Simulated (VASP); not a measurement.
SrSn2N2: relaxation of cell and atoms with PBE

SrSn2N2, a slab with vacuum:

```
Sn Sr N
1.0
     3.51067    0.00000    0.00000
    -1.75533    3.04033    0.00000
     0.00000    0.00000   21.80736
Sn Sr N
2 1 2
Direct
  0.00000 0.00000 0.36952
  0.33333 0.66667 0.63048
  0.66667 0.33333 0.50000
  0.00000 0.00000 0.57345
  0.33333 0.66667 0.42655
```

```json
{
  "Program": "VASP 6.6.1",
  "Task": "relaxation of cell and atoms",
  "Functional": "PBE",
  "Potentials or basis": "VASP PAW PBE potentials, release 64 (Sn_d, Sr_sv, N)",
  "Cutoff": "600 eV",
  "k mesh": "9 × 9 × 1",
  "Occupations": "fermi-dirac, width 0.05 eV",
  "Spin": "no spin polarisation",
  "Dipole correction": "yes",
  "Further INCAR settings": "ALGO = Normal; EDIFF = 1e-06; IBRION = 2; EDIFFG = -0.02; NSW = 70; ISIF = 3"
}
```

```
Relaxed cell                           : a = 3.471 Å, b = 3.471 Å, c = 22.403 Å, α = 90.00°, β = 90.00°, γ = 120.00°
Space group after relaxing (to 0.05 Å) : P-3m1 (No. 164)
Energy gained by relaxing              : 9.9 meV/atom
Ionic steps                            : 5
Largest force after relaxing           : 0.020 eV/Å
Band gap on the k mesh                 : 1.88 eV, direct
```

Forces in eV/Å, atoms in the order of the input:
```
Sn   0.000  0.000  0.001
Sn   0.000  0.000 -0.001
Sr   0.000  0.000  0.000
N    0.000  0.000  0.020
N    0.000  0.000 -0.020
```

Step by step:
```tsv
step	energy change (eV)	largest force (eV/Å)	pressure (GPa)	volume (Å³)
1	0.0000	0.4274	0.17	232.76
2	-0.0388	0.2678	-0.10	234.35
3	-0.0459	0.1724	-0.26	235.32
4	-0.0476	0.1180	0.24	232.74
5	-0.0493	0.0197	0.03	233.79
```

Final structure:
```yaml
crystal:
  lattice:
    - [3.47132, 0.00000, 0.00000]
    - [-1.73566, 3.00625, 0.00000]
    - [0.00000, 0.00000, 22.40288]
  atoms:
    - { symbol: Sn, position: [0.00000, 0.00000, 0.36942] }
    - { symbol: Sn, position: [0.33333, 0.66667, 0.63058] }
    - { symbol: Sr, position: [0.66667, 0.33333, 0.50000] }
    - { symbol: N, position: [0.00000, 0.00000, 0.57534] }
    - { symbol: N, position: [0.33333, 0.66667, 0.42466] }
```

Levels at points of the mesh, in eV from the valence-band top:
| k point | band 22 | band 23 | band 24 | band 25 | band 26 | band 27 |
| --- | --- | --- | --- | --- | --- | --- |
| (0.00, 0.00, 0.00) | -0.61 | -0.61 | 0.00 | 1.88 | 2.45 | 4.10 |

Wall time 4.2 min on 1 thread of Intel(R) Xeon(R) 6975P-C (Granite Rapids), on a shared host, peak memory 0.46 GiB.

Caveat: spin-orbit coupling is left out, which moves the levels of the heavy elements.

Checking the settings:

A setting needs another look in the VASP run above. ISIF = 3 relaxes the whole cell, including the vector across the vacuum. That length has no physical value to relax to, so the relaxed volume means nothing, and if the vacuum shrinks the periodic images begin to interact. Only the in-plane vectors should relax.

The run was repeated with this line in the INCAR, and nothing else changed:

```
LATTICE_CONSTRAINTS = .TRUE. .TRUE. .FALSE.
```

|  | first run | second run |
| --- | --- | --- |
| length of the vector across the vacuum (Å) | 22.403 | 21.807 |
| relaxed length of the first cell vector (Å) | 3.471 | 3.472 |
| relaxed length of the second cell vector (Å) | 3.471 | 3.472 |
| gap on the k mesh (eV) | 1.88 | 1.88 |

The first run's third vector and volume are artefacts of the relaxation. The in-plane vectors agree to 0.002 Å, so those stand.

Both runs used VASP 6.6.1, the later one in a build with local bug fixes that don't change this comparison. The second took 6.4 min on one core of an Intel Xeon 6975P-C, on a shared host.

Launch command:

```sh
cat potpaw_PBE.64/Sn_d/POTCAR potpaw_PBE.64/Sr_sv/POTCAR potpaw_PBE.64/N/POTCAR > POTCAR
mpirun -np 1 vasp_std > vasp.out
```
